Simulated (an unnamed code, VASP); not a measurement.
# GaAs: VASP beside the unnamed code, part 2 of 2

Aim: how closely do two programs agree when they are given the same cell, functional and k mesh? The cell is taken from a series of runs on this material, whose earlier steps may have relaxed, scaled, displaced or heated it; both programs get it as it stands.

VASP 6.6.1 and the unnamed code.

So far: Set-up; VASP: G0W0 gap, HSE06 form with 35 % exact exchange, screening 0.2078 1/A.

### 3. The unnamed code: G0W0 gap, HSE06 form with 35 % exact exchange, screening 0.2078 1/A

Level of this step: the unnamed code beside VASP: G0W0 on Kohn-Sham DFT, plane waves, HSE06 form with 35 % exact exchange, screening 0.2078 1/A (unnamed code).

The unnamed code runs on its PAW soft_1 files.

The same cell, functional and mesh now go to the unnamed code, which takes its cutoff from its data sets.

Contents of input.yaml:

```yaml
crystal:
  lattice:
    - [0.0, 2.82685, 2.82685]
    - [2.82685, 0.0, 2.82685]
    - [2.82685, 2.82685, 0.0]
  atoms:
    - { symbol: Ga, position: [0.0, 0.0, 0.0] }
    - { symbol: As, position: [0.25, 0.25, 0.25] }
kpoints:
  mp_grid: { grid: [6, 6, 6] }
hamiltonian:
  xc:
    exchange: pbe
    correlation: pbe
    exx: { coeff: 0.35, omega: 0.2078 }
  pseudopotentials: { kind: paw, paw: { folder: soft_1 } }
scf:
  occupations: { method: fixed }
gw:
  n_empty_bands: 188
  ecut_chi: 150.0
  qp_bands: [v2, c2]
  qp_kpoints: band_edges
  screening: { model: contour_deformation }
```

Started as:

```bash
$ dft run input.yaml --threads 3 --pin off --max-ram 92160MiB --backend cuda --events-out ev --progress --plain --runs-dir out --devices 1 --max-vram 13GiB
```

Numbers of over 12 decimals in the logs are rounded to 6 here.

Output:

```text
GPUs: using 1 of 1 available (devices: 1).
Engine: dft, x86_64-unknown-linux-gnu
Pseudopotentials: kind: paw
Pseudopotential: Ga, paw, valence charge 13, recommended cutoff 420 eV (normal), soft_1/Ga.paw
Pseudopotential: As, paw, valence charge 15, recommended cutoff 420 eV (normal), soft_1/As.paw
Functional definition: unnamed
  parameter a_1 = 0.35
  parameter omega_1 = 0.2078/angstrom
  exchange = pbe_x + (-a_1)*pbe_x_sr(omega_1) + a_1*exact_x_sr(omega_1)
  correlation = pbe_c
davidson cushion auto → on  (no smearing: the cushion is to keep the highest requested band from converging to the state above it; pin scf.eigensolver.cushion to override)
device memory: the entry about to start is reckoned to put 0.5 GiB on a device that reports 53.1 GiB free (of which the cap on the GPU budget leaves the run 13.0 GiB)
GPU FFT provider: cuFFT
GPU libraries: cuBLAS 13.8.2, cuFFT 12.4.0, cuSOLVER 12.3.4
Crystal: 2 atoms, lattice volume = 45.179 Å³
Basis set: ecut = 420 eV, 893 PW (Γ)
Bands: 18, of which v1, the nominal top of the filled ones, is band 14 counted from 1 (13 counted from 0)
Symmetry: 24 space group operations
Space group: F-43m (ITA 216), of the structure as read, at distance tolerance 3.6e-5 Å
k-points: 16 of 216 (time reversal used)
Non-local potential: Ga, projectors of the file, l = 0: 2, l = 1: 2, l = 2: 3, l = 3: 1
Non-local potential: As, projectors of the file, l = 0: 2, l = 1: 2, l = 2: 3, l = 3: 1
PAW form: soft (Blöchl's): semilocal exchange-correlation on the pseudo side does not see the compensation charge
PAW frozen core: Ga, regenerated for the run's functional, and the local potential with it (the file was generated under x = pbe(κ = 0.804, μ = 0.219515), c = pbe(β = 0.066725))
PAW frozen core: As, regenerated for the run's functional, and the local potential with it (the file was generated under x = pbe(κ = 0.804, μ = 0.219515), c = pbe(β = 0.066725))
PAW one-centre angular grid: Ga, 590 points (default); XC on 64 Gauss nodes
PAW one-centre angular grid: As, 590 points (default); XC on 64 Gauss nodes
Initial density: superposition of atomic densities (chi_scale 0.1, normalization cell, long waves kept (reshape's long-wave potential 0.00 eV rms))
Initial wavefunctions: pseudopotential atomic-orbital guess
GPU buffer pool allocated for 19683 grid points (all kernels)
GPU transforms: local potential and band sums: pruned to the plane-wave sphere, on 25×27×27
Functional: x = pbe(κ = 0.804, μ = 0.219515), c = pbe(β = 0.066725), warm-up for x = pbe(κ = 0.804, μ = 0.219515) + 0.35 (exact − pbe) at short range (hse, ω = 0.2078 Å⁻¹), c = pbe(β = 0.066725)
SCF iter   1: F=—  HF=-8639.851062 eV  |F-HF|=—  |Δ(HF+E_count)|=         —  Δρ=4.37e-2  dr2=4.55e-1  ethr=1.00e-1  ⟨swp⟩=5.1  Hψ=826  notcnv=0
preconditioner: auto → none  [insulator: Δε(μ)=0.521 eV  Ē_g=15.747 eV  n_scr=14 (ndim 8)  ℏωp=23.4 eV  f_vac=0.001]
SCF iter   2: F=—  HF=-8639.841409 eV  |F-HF|=—  |Δ(HF+E_count)|=   9.65e-3  Δρ=1.98e-2  dr2=1.03e-1  ethr=1.62e-3  ⟨swp⟩=4.2  Hψ=809  notcnv=0  defer=1
iter 3 solved again at ethr=7.61e-6 eV; its pass at ethr=3.69e-4 eV (dr2=2.13e-3 eV) is discarded
SCF iter   3: F=—  HF=-8639.831578 eV  |F-HF|=—  |Δ(HF+E_count)|=   9.83e-3  Δρ=3.60e-3  dr2=2.60e-3  ethr=7.61e-6  ⟨swp⟩=4.0  Hψ=1623  notcnv=0
eigensolver tolerance schedule calibrated: the retry pair's looser diagonalisation under-reported the residual by θ = 0.18 (0.11/decade); ethr = c·dr2/N_el runs at the constant in force after the calibration composes with the one it found (an armed cap, an earlier calibration), c = 8.7e-2
SCF iter   4: F=—  HF=-8639.828438 eV  |F-HF|=—  |Δ(HF+E_count)|=   3.14e-3  Δρ=9.69e-4  dr2=4.26e-4  ethr=7.61e-6  ⟨swp⟩=4.0  Hψ=1004  notcnv=0
SCF iter   5: F=—  HF=-8639.828340 eV  |F-HF|=—  |Δ(HF+E_count)|=   9.72e-5  Δρ=4.54e-4  dr2=3.46e-5  ethr=1.32e-6  ⟨swp⟩=3.0  Hψ=765  notcnv=0
SCF iter   6: F=-8639.828366 eV  HF=-8639.828369 eV  |F-HF|=3.03e-6  |Δ(HF+E_count)|=   2.85e-5  Δρ=1.04e-4  dr2=6.66e-6  ethr=1.08e-7  ⟨swp⟩=3.9  Hψ=871  notcnv=0
SCF 1 stopped early in 6 iterations: F = -8639.828366 eV  dr2 = 6.66e-6
  greatest PAW one-centre occupation: 0.999 electrons in one spin orbital (limit 2), on the As atom at site 1 (counted from 0), in its partial waves of l = 2
device memory: the entry about to start is reckoned to put 1.2 GiB on a device that reports 53.1 GiB free (of which the cap on the GPU budget leaves the run 13.0 GiB)
GPU FFT provider: cuFFT
GPU libraries: cuBLAS 13.8.2, cuFFT 12.4.0, cuSOLVER 12.3.4
Initial density: handed on by an earlier stage of this run
Initial wavefunctions: those handed on with the density
GPU buffer pool allocated for 19683 grid points (all kernels)
GPU transforms: local potential and band sums: pruned to the plane-wave sphere, on 25×27×27
[...]
hybrid outer 1: dexx = +2.839e-2 eV, tail = 2.27e-4 eV
GPU FFT provider: cuFFT
GPU libraries: cuBLAS 13.8.2, cuFFT 12.4.0, cuSOLVER 12.3.4
GPU buffer pool allocated for 19683 grid points (all kernels)
GPU transforms: local potential and band sums: pruned to the plane-wave sphere, on 25×27×27
[...]
NSCF: frozen V_eff on 1 k-points
device memory: the entry about to start is reckoned to put 0.3 GiB on a device that reports 50.7 GiB free (of which the cap on the GPU budget leaves the run 13.0 GiB)
NSCF: frozen V_eff on 1 k-points
hybrid SCF converged: 2 outer / 11 inner (+6 warm-up), last move |dexx| = 5.75e-6 eV, tail = 2.83e-7 eV
Stability not checked: this state was not tested for a lower state beside it, because the functional holds exact exchange (a hybrid, or Hartree-Fock), whose exchange loop this test does not read (fock_operator; see scf.lower_state_search)
Free energy (F): -8642.361098 eV
Frozen-core exchange: fock
Harris-Foulkes:  -8642.361098 eV  (|F-HF|=2.16e-10)
Internal energy: -8642.361098 eV  (E = F + TS)
E sigma→0 (E₀):  -8642.361098 eV
Fermi energy:    7.341767 eV
--- Per-component energies (eV) ---
  E_band       = -425.479160
  E_kinetic    = 207.508324
  E_local      = -3661.679675  (includes V_loc(G=0)·N_el)
  E_nonlocal   = -487.117186
  E_hartree    = 2141.143876
  E_xc         = -97.913308
  E_vxc        = -94.145592  (∫ρ·V_xc dr)
  E_exx        = -153.346851  (= α·E_x^exact, valence–valence)
  E_paw        = -3891.301991  (= ΣΔE_a)
  E_vpaw       = -365.636175  (= ΣTr[D̂ρ^β])
  E_aug_tail   = -0.000243  (compensation charges beyond the density's cutoff)
  E_ewald      = -2698.727786
  E_core_change = -0.926259  (= ΣΔE_core)
  E_smearing   = -0.000000  (= −TS)
  E_closure    = -0.000000  (closes the sum)
  Σ components = -8642.361098   (vs F -8642.361098, Δ=1.82e-12)
--- Band table (eV; the first three rows and the last of 16) ---
  k-point 0: bands = [... 10 lower, -7.0857, 7.3418, 7.3418, 7.3418, 9.1639, 12.2150]
  k-point 1: bands = [... 10 lower, -6.7304, 4.5268, 6.9317, 6.9317, 10.1618, 12.8129]
  k-point 2: bands = [... 10 lower, -5.7984, 1.3924, 6.3201, 6.3201, 9.6780, 13.2343]
  k-point 15: bands = [... 10 lower, -4.1908, -0.0845, 3.6040, 3.7950, 11.6133, 11.9506]
  guard bands above this table: 2 of the run's 18 bands. The solve was not asked for them (output.publish_guard_bands: true or output.eigenvalues: true publishes all)
--- G₀W₀: contour deformation, 7 samples at zero and on the imaginary axis and 2 off it, 216 q-points, 188 empty bands' worth ---
  eigenvalues of the whole cell's RPA ε∞ on this k-mesh (on a slab, of 1 + 4πα/V) = 10.1052, 10.1052, 10.1052; static W/v taken at q = 0 is 0.098958
  bands read: the sum over 202 bands ends inside a degenerate multiplet in 2 slots, whose members it reads at an even weight; the widest, k=0: bands 202 to 204 (counted from 1) at 1/3 each
  gw.qp_kpoints: band_edges: 8 of 16 stored k-points solved, in 1 pass; an edge of the gap read off the rows below is read off those points alone
    valence top: of the k-points left out ik 8 came nearest to being solved in a further pass, in band 14 (counted from 1, as in the quasiparticle table): it holds the edge there only if its correction is more favourable than any solved in that band by at least 0.485 eV; those differ by 0.093 eV
    conduction bottom: of the k-points left out ik 10 came nearest to being solved in a further pass, in band 15 (counted from 1, as in the quasiparticle table): it holds the edge there only if its correction is more favourable than any solved in that band by at least 0.819 eV; those differ by 0.142 eV
    ik  band        ε_KS         Σx   Σc(E_QP)       V_xc       Z   E_QP_lin       E_QP  E_QP is
     0    13      7.3418   -16.7331     0.9156   -15.6437  0.8009     7.1678     7.1681  root
     0    14      7.3418   -16.7331     0.9156   -15.6437  0.8009     7.1678     7.1681  root
     0    15      9.1639   -11.2383    -3.8049   -14.9646  0.8106     9.0854     9.0853  root
     0    16     12.2150    -7.5109    -4.0599   -11.3712  0.7991    12.0158    12.0153  root
     1    13      6.9317   -16.4512     0.9935   -15.2903  0.7989     6.7639     6.7643  root
     1    14      6.9317   -16.4512     0.9935   -15.2903  0.7989     6.7639     6.7643  root
     1    15     10.1618    -9.8131    -3.8286   -13.5225  0.8074    10.0428    10.0426  root
     1    16     12.8129    -7.6278    -4.1991   -11.6050  0.7930    12.5917    12.5910  root
     2    13      6.3201   -16.2590     1.1669   -14.9392  0.7950     6.1670     6.1673  root
     2    14      6.3201   -16.2590     1.1669   -14.9392  0.7950     6.1670     6.1673  root
     2    15      9.6780    -9.2660    -3.7261   -12.8700  0.8107     9.5561     9.5559  root
     2    16     13.2343    -7.1807    -4.2758   -11.2109  0.7906    12.9895    12.9886  root
     3    13      6.0743   -16.2212     1.2424   -14.8341  0.7933     5.9294     5.9297  root
     3    14      6.0743   -16.2212     1.2424   -14.8341  0.7933     5.9294     5.9297  root
     3    15      9.4361    -9.3262    -3.6731   -12.8828  0.8117     9.3196     9.3195  root
     3    16     13.1380    -6.9224    -4.2269   -10.9039  0.7932    12.8935    12.8926  root
     4    13      6.2399   -16.0216     1.1484   -14.7195  0.7948     6.0859     6.0862  root
     4    14      6.2399   -16.0216     1.1484   -14.7195  0.7948     6.0859     6.0862  root
     4    15     10.9503    -7.9291    -3.8545   -11.6115  0.8056    10.7786    10.7782  root
     4    16     11.6427    -9.5910    -4.0386   -13.4494  0.8002    11.4629    11.4625  root
     6    13      4.4869   -15.6239     1.5618   -13.9689  0.7797     4.3936     4.3937  root
     6    14      5.5221   -15.9474     1.3792   -14.4384  0.7892     5.3921     5.3923  root
     6    15     10.7507    -8.5428    -3.8387   -12.2161  0.8067    10.5856    10.5853  root
     6    16     12.9936    -7.3115    -4.2769   -11.3262  0.7912    12.7325    12.7315  root
     9    13      4.8618   -15.7235     1.5715   -14.0464  0.7827     4.7560     4.7562  root
     9    14      4.8618   -15.7235     1.5715   -14.0464  0.7827     4.7560     4.7562  root
     9    15      9.8280    -7.1433    -3.6021   -10.5594  0.8141     9.6423     9.6419  root
     9    16     11.0178    -7.1711    -3.9051   -10.8587  0.8079    10.8008    10.8003  root
    12    13      4.3429   -15.6524     1.7320   -13.8395  0.7771     4.2620     4.2621  root
    12    14      4.3429   -15.6524     1.7320   -13.8395  0.7771     4.2620     4.2621  root
    12    15      9.6556    -6.4610    -3.6018    -9.8426  0.8168     9.4359     9.4354  root
    12    16      9.9498    -7.6465    -3.6451   -11.1266  0.8123     9.7850     9.7847  root
```

Run time: 37 s. Hardware: 1 × NVIDIA H100 80GB HBM3 (shared by up to 6 runs) with 3 threads of AMD EPYC 7R13 (Zen 3), shared host; peak memory 1.4 GiB.

### 4. Side by side

Known differences besides the potentials themselves: exact exchange at q = 0 is treated differently, which shows on coarse meshes; VASP keeps PBE cores, the unnamed code makes them for the functional; fixed occupations in the unnamed code, narrow Gaussian smearing in VASP; the data sets hold 28 valence electrons in the unnamed code (on its PAW soft_1 files) and 18 in VASP; the cutoff is 420 eV in the unnamed code and 430 eV in VASP; the unnamed code integrates over frequency by contour deformation, VASP on a grid of NOMEGA points; the unnamed code's G0W0 levels solve the quasiparticle equation, VASP's are linearised. Total energies have different zeros and are not compared.

Both answers:

```
                   quantity  unnamed  VASP  difference
  G0W0 gap on the mesh (eV)    1.92  1.81       +0.11
Kohn-Sham gap under it (eV)    1.82  1.40       +0.42
```

### 5. Outcome

| Quantity | Value |
| --- | --- |
| difference in G0W0 gap on the mesh (G0W0 gap, HSE06 form with 35 % exact exchange, screening 0.2078 1/A) | 0.11 eV |

In words: The difference in G0W0 gap on the mesh is 0.11 eV (G0W0 gap, HSE06 form with 35 % exact exchange, screening 0.2078 1/A). The data sets hold unlike numbers of valence electrons (28 in the unnamed code and 18 in VASP), so part of the differences comes from the potentials. How closely two codes agree says nothing of how well the functional describes the real material.

### Correction: the share of exact exchange, and the frequency grid

The run discussed here is shown in an earlier part, not in this one.

The two programs did not start from the same functional. The comparison was meant to have 35 % exact exchange, as the headings say and as the unnamed code was given, but the INCAR of VASP's G0W0 run has AEXX = 0.25. That is a valid input, so VASP had no reason to object, and the first comparison says nothing about the programs. The ground state, the empty bands and the GW step all have to be run again with the right share.

The frequency grid is coarse too. NOMEGA = 64 has to cover frequencies up to 185 eV, and near 10 eV its points are 0.39 eV apart. Unless CSHIFT is set, fewer frequencies also mean a wider broadening of the response, and a wide broadening shifts the quasiparticle levels.

The rerun takes more frequencies, sets the end of the grid's dense part (OMEGAMAX), and fixes CSHIFT so that grid and broadening can be tested one at a time. After a fresh ground state and empty bands, the GW step runs with these changes:

```diff
-AEXX = 0.25
+AEXX = 0.35
-HFSCREEN = 0.2
+HFSCREEN = 0.2078
-NOMEGA = 64
+NOMEGA = 384
+MAXMEM = 1400
+OMEGAMAX = 30
+CSHIFT = 0.2
```

MAXMEM only caps each rank's memory. Started by `mpirun -np 8 vasp_std`, it gives these band edges in OUTCAR:

```text
 k-point   1 :       0.0000    0.0000    0.0000
  band No.  KS-energies  QP-energies   sigma(KS)   V_xc(KS)     V^pw_x(r,r')   Z            occupation Imag(sigma)
    ...
      9       3.2489       3.1370     -12.5641     -12.4235     -13.5143       0.7957       2.0000       0.0056
     10       5.0196       5.0981     -10.5215     -10.6190      -6.9249       0.8042       0.0000      -0.0514
```

The series that tests it:

| run | NOMEGA | OMEGAMAX (eV) | CSHIFT (eV) | spacing near 10 eV (eV) | gap (eV) |
| --- | --- | --- | --- | --- | --- |
| first run | 64 | default | default | 0.39 | 1.811 |
| with AEXX mended | 64 | default | default | 0.40 | 1.971 |
| test | 192 | 30 | 0.4 | 0.30 | 1.972 |
| test | 192 | 30 | 0.2 | 0.30 | 1.961 |
| rerun | 384 | 30 | 0.2 | 0.15 | 1.961 |

Doubling the grid from 192 to 384 points moves the gap by under 1 meV. Halving the broadening from 0.4 to 0.2 eV moves it by 11 meV. That leaves about 0.02 eV of doubt from the frequency integration. The first run was on 8 MPI ranks of Intel Xeon Platinum 8488C (Sapphire Rapids), shared host. The new runs used another build of VASP 6.6.1, on 8 MPI ranks of AMD EPYC (Zen 3) in a virtual machine, shared host.

The quasiparticle gap on this mesh is 1.96 eV, not 1.81 eV: the first set-up put it 0.15 eV (8 %) too low. The reruns keep the bands, response cutoff and k mesh of the first, so they say nothing about convergence in those.

Beside the unnamed code, whose run is unchanged:

| quantity (eV) | unnamed code | VASP, first | VASP, rerun | difference, first | difference, rerun |
| --- | --- | --- | --- | --- | --- |
| G0W0 gap | 1.92 | 1.81 | 1.96 | +0.11 | -0.04 |
| starting gap | 1.82 | 1.40 | 1.77 | +0.42 | +0.05 |

The two programs' G0W0 gaps were 0.11 eV apart, and now are 0.04 eV apart. Most of the first difference came from VASP's set-up.

[Lines on the potential files, build, host, timing and source positions are cut from VASP's logs without a mark.]

[Logs are printed without paths, hosts, clocks, repeated set-up lines and the standing remarks that a program may print on its own settings, such as how far it seeks lower states.]

[Hosts, paths, dates, database ids (printed as entryN), source tags and the programs' standing remarks are cut or masked in the printed files.]
